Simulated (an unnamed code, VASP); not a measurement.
**One calculation of Fe, two programs**

The input INCAR:

```
SYSTEM = Fe
PREC     = Accurate       ! precision mode
ENCUT    = 600            ! plane-wave cutoff, eV
EDIFF    = 1E-6           ! SCF threshold, eV
ISMEAR   = 0              ! smearing method
SIGMA    = 0.1            ! smearing width, eV
LREAL    = .False.        ! projectors in reciprocal space
LASPH    = .True.         ! aspherical terms in the spheres
NELM     = 100            ! most SCF steps
ALGO     = Normal         ! electronic algorithm
ISIF     = 3              ! what is computed and relaxed
LWAVE    = .False.        ! write WAVECAR
LCHARG   = .False.        ! write CHGCAR
GGA      = PE             ! functional
IBRION   = 2              ! ionic algorithm
NSW      = 90             ! ionic steps
EDIFFG   = -0.04          ! ionic threshold
```

Contents of KPOINTS:

```
Automatic mesh
0
Gamma
  9 9 2
  0 0 0
```

File POSCAR:

```
Fe
1.0
    2.7785376220      0.0000000000      0.0000000000
   -1.3892688110      2.4062841661      0.0000000000
    0.0000000000      0.0000000000      7.5675618161
Fe
4
Direct
    0.0000000000      0.0000000000      0.2500000000
    0.0000000000      0.0000000000      0.7500000000
    0.3333333333      0.6666666667      0.7500000000
    0.6666666667      0.3333333333      0.2500000000
```

Input for the unnamed code:

```yaml
crystal:
  lattice:
    - [2.778537622, 0.0, 0.0]
    - [-1.389268811, 2.4062841661, 0.0]
    - [0.0, 0.0, 7.5675618161]
  atoms:
    - { symbol: Fe, position: [0.0, 0.0, 0.25] }
    - { symbol: Fe, position: [0.0, 0.0, 0.75] }
    - { symbol: Fe, position: [0.3333333333, 0.6666666667, 0.75] }
    - { symbol: Fe, position: [0.6666666667, 0.3333333333, 0.25] }
basis:
  ecutwfc: 420
kpoints:
  mp_grid: { grid: [9, 9, 2] }
hamiltonian:
  xc: pbe
scf:
  occupations: { method: gaussian, width: 0.1 }
  lower_state_search: "off"
output:
  forces: true
  stress: true
  eigenvalues: true
relax:
  adjacent_minimum: "off"
  f_tol: 0.04
  max_steps: 70
  cell: { stress_tol: 0.4 }
```

Alike in both runs: task relaxation of cell and atoms; functional PBE; k mesh 9 × 9 × 2; occupations gaussian, width 0.1 eV; no spin polarisation.

|  | VASP | unnamed code |
| --- | --- | --- |
| version | VASP 6.6.1 | unnamed code |
| potentials or method | VASP PAW PBE potentials, release 64 (Fe) | scalar-relativistic, plane waves, PAW |
| plane-wave cutoff (eV) | 600 | 420 |
| valence electrons in the cell | 32 | 64 |

|  | VASP | unnamed code | unnamed code less VASP |
| --- | --- | --- | --- |
| gap on the k mesh at the Fermi level, each at its own relaxed structure (eV) | none | none | - |
| relaxed volume (Å³/atom) | 12.70 | 12.78 | +0.085 |
| relaxed cell length with the largest relative difference (Å) | 3.709 | 3.719 | +0.0107 |
| energy change over the relaxation (meV/atom) | -4900 | -5819 | -919.4 |

A gap of «none» marks a metal or a gap that the smearing closes. The two sets of potentials don't hold the same shells in valence.

Caveats: the k mesh is coarse (spacing up to 0.42 Å⁻¹), so the values aren't converged; the bands computed are all filled at some k points, so no gap is given; the run has no spin polarisation. Spin polarisation is off, so any magnetic state and its effect on volume and gap are missing.

Follow-up:

There is a warning in the output of the VASP run above:

```
Your highest band is occupied at some k-points! Unless you are
performing a calculation for an insulator or semiconductor, without
unoccupied bands, you have included TOO FEW BANDS!! Please increase
the parameter NBANDS in file INCAR to ensure that the highest band
is unoccupied at all k-points. It is always recommended to include
a few unoccupied bands to accelerate the convergence of
molecular-dynamics runs (even for insulators or semiconductors),
since the presence of unoccupied bands improves wavefunction
prediction and helps to suppress 'band-crossings'.
```

With 20 bands the highest one wasn't always empty. A run without an empty band can't tell whether further states should be occupied, and if they should, its results are off.

So the calculation was run again with this line in the INCAR, and nothing else changed:

```
NBANDS = 28
```

The warning no longer appears.

|  | first run | second run |
| --- | --- | --- |
| relaxed volume per atom (Å³) | 12.70 | 12.70 |
| relaxed length of the first cell vector (Å) | 3.709 | 3.708 |

Here the values hardly move, which could only be known by checking.

Both runs used VASP 6.6.1, the later one in a build with local bug fixes.
